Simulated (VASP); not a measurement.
The system is Cd.

```
Cd
1.0
     4.42000    0.00000    0.00000
     0.00000    4.42000    0.00000
     0.00000    0.00000    4.42000
Cd
4
Direct
  0.00000 0.00000 0.00000
  0.00000 0.50000 0.50000
  0.50000 0.00000 0.50000
  0.50000 0.50000 0.00000
```

This isn't the form of Cd at room conditions, which is hcp.

- Program: VASP 6.6.1
- Task: relaxation of cell and atoms
- Functional: LDA
- Potentials or basis: VASP PAW LDA potentials, release 64 (Cd)
- Cutoff: 500 eV
- k mesh: 4 × 4 × 4
- Occupations: fermi-dirac, width 0.05 eV
- Spin: no spin polarisation

At the start: pressure -3.9 GPa; volume 21.59 Å³/atom.

**Question.** How do energy, volume and symmetry change on relaxing?

**Answer.** Over 3 steps the energy falls by 16.7 meV/atom and the volume is 20.29 Å³/atom (-6.0 %); space group Fm-3m (No. 225, to 0.1 Å) before and after.

Step by step:
```tsv
step	energy change (eV)	largest force (eV/Å)	pressure (GPa)	volume (Å³)
1	0.0000	0.0000	-3.86	86.35
2	-0.0630	0.0000	1.08	80.01
3	-0.0669	0.0000	0.01	81.15
```

Final structure:
```xyz
4
Lattice="4.3293 0.0000 0.0000 0.0000 4.3293 0.0000 0.0000 0.0000 4.3293" Properties=species:S:1:pos:R:3 pbc="T T T"
Cd    0.0000    0.0000    0.0000
Cd    0.0000    2.1647    2.1647
Cd    2.1647    0.0000    2.1647
Cd    2.1647    2.1647    0.0000
```

Caveat: the highest band isn't always empty, so the run may have too few bands.

The LDA cell relaxation behind this (4 atoms in its input) took 47 s of wall time on one MPI rank of Intel Xeon 8259CL. Launch command: `mpirun -np 1 vasp_std > vasp.out`. The host was shared with other jobs, which can slow a run.

Checking the settings:

There is a warning in the output of the VASP run above:

```
Your highest band is occupied at some k-points! Unless you are
performing a calculation for an insulator or semiconductor, without
unoccupied bands, you have included TOO FEW BANDS!! Please increase
the parameter NBANDS in file INCAR to ensure that the highest band
is unoccupied at all k-points. It is always recommended to include
a few unoccupied bands to accelerate the convergence of
molecular-dynamics runs (even for insulators or semiconductors),
since the presence of unoccupied bands improves wavefunction
prediction and helps to suppress 'band-crossings'.
```

With 28 bands the highest one wasn't always empty. A run without an empty band can't tell whether further states should be occupied, and if they should, its results are off.

The run was repeated with this line in the INCAR, and nothing else changed:

```
NBANDS = 40
```

The warning no longer appears.

|  | first run | second run |
| --- | --- | --- |
| relaxed volume per atom (Å³) | 20.29 | 20.29 |
| relaxed length of the first cell vector (Å) | 4.329 | 4.329 |

Here the values hardly move, which could only be known by checking.

Both runs used VASP 6.6.1, the later one in a build with local bug fixes. The second took 19 s on one core of an Intel Xeon 6975P-C, on a shared host.
